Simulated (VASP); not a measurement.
A run of VASP 6.6.1 is set up as follows.

Contents of INCAR:

```
SYSTEM = SiTeS
ALGO = Normal
DIPOL = 0.5 0.5 0.500
EDIFF = 1E-6
EDIFFG = -0.005
ENCUT = 600
GGA = PE
IBRION = 2
IDIPOL = 3
ISIF = 3
ISMEAR = -1
LASPH = .TRUE.
LCHARG = .FALSE.
LDIPOL = .TRUE.
LREAL = .FALSE.
LWAVE = .FALSE.
NELM = 100
NSW = 80
PREC = Accurate
SIGMA = 0.02
```

The input KPOINTS:

```
k-points
0
G
  12 12 1
  0 0 0
```

POSCAR

```
SiTeS
1.0
    3.4724367600      0.0000000000      0.0000000000
   -1.7362183800      3.0072184472      0.0000000000
    0.0000000000      0.0000000000     18.0000000000
Si S Te
1 1 1
Direct
    0.0000000000      0.0000000000      0.5000000000
    0.3333333333      0.6666666667      0.5783879503
    0.6666666667      0.3333333333      0.4216120497
```

Potentials or basis: VASP PAW PBE potentials, release 64 (Si, S, Te).

Run with:

```bash
$ cat potpaw_PBE.64/Si/POTCAR potpaw_PBE.64/S/POTCAR potpaw_PBE.64/Te/POTCAR > POTCAR
$ mpirun -np 1 vasp_std > vasp.out
```

Estimate the relaxed cell.

a = 3.523 Å, b = 3.523 Å, c = 18.731 Å, α = 90.00°, β = 90.00°, γ = 120.00°.

Estimate the band gap on the k mesh.

zero (bands 8 and 9 overlap by 1.19 eV).

Final structure:
```
Si S Te
1.0
     3.52266    0.00000    0.00000
    -1.76133    3.05071    0.00000
     0.00000    0.00000   18.73079
Si S Te
1 1 1
Direct
  0.00000 0.00000 0.50952
  0.33333 0.66667 0.57595
  0.66667 0.33333 0.41453
```

Caveat: the relaxation moved the vacuum too, so the length across it says nothing of the material; spin-orbit coupling is left out, which moves the levels of the heavy elements.

Time and hardware: the PBE cell relaxation behind this (3 atoms in its input) took 7.6 min (wall time) on one MPI rank of Intel Xeon Platinum 8375C (Ice Lake). The host was shared with other jobs, which can slow a run.

Follow-up:

There is a fault in the input of the VASP run above. ISIF = 3 relaxes the whole cell, including the vector across the vacuum. That length has no physical value to relax to, so the relaxed volume means nothing, and if the vacuum shrinks the periodic images begin to interact. Only the in-plane vectors should relax.

So the calculation was run again with this line in the INCAR, and nothing else changed:

```
LATTICE_CONSTRAINTS = .TRUE. .TRUE. .FALSE.
```

|  | first run | second run |
| --- | --- | --- |
| length of the vector across the vacuum (Å) | 18.731 | 18.000 |
| relaxed length of the first cell vector (Å) | 3.523 | 3.522 |
| relaxed length of the second cell vector (Å) | 3.523 | 3.522 |

The first run's third vector and volume are artefacts of the relaxation. The in-plane vectors agree to 0.002 Å, so those stand.

Both runs used VASP 6.6.1, the later one in a build with local bug fixes that don't change this comparison. The second took 6.9 min on one core of an Intel Xeon 6975P-C, on a shared host.
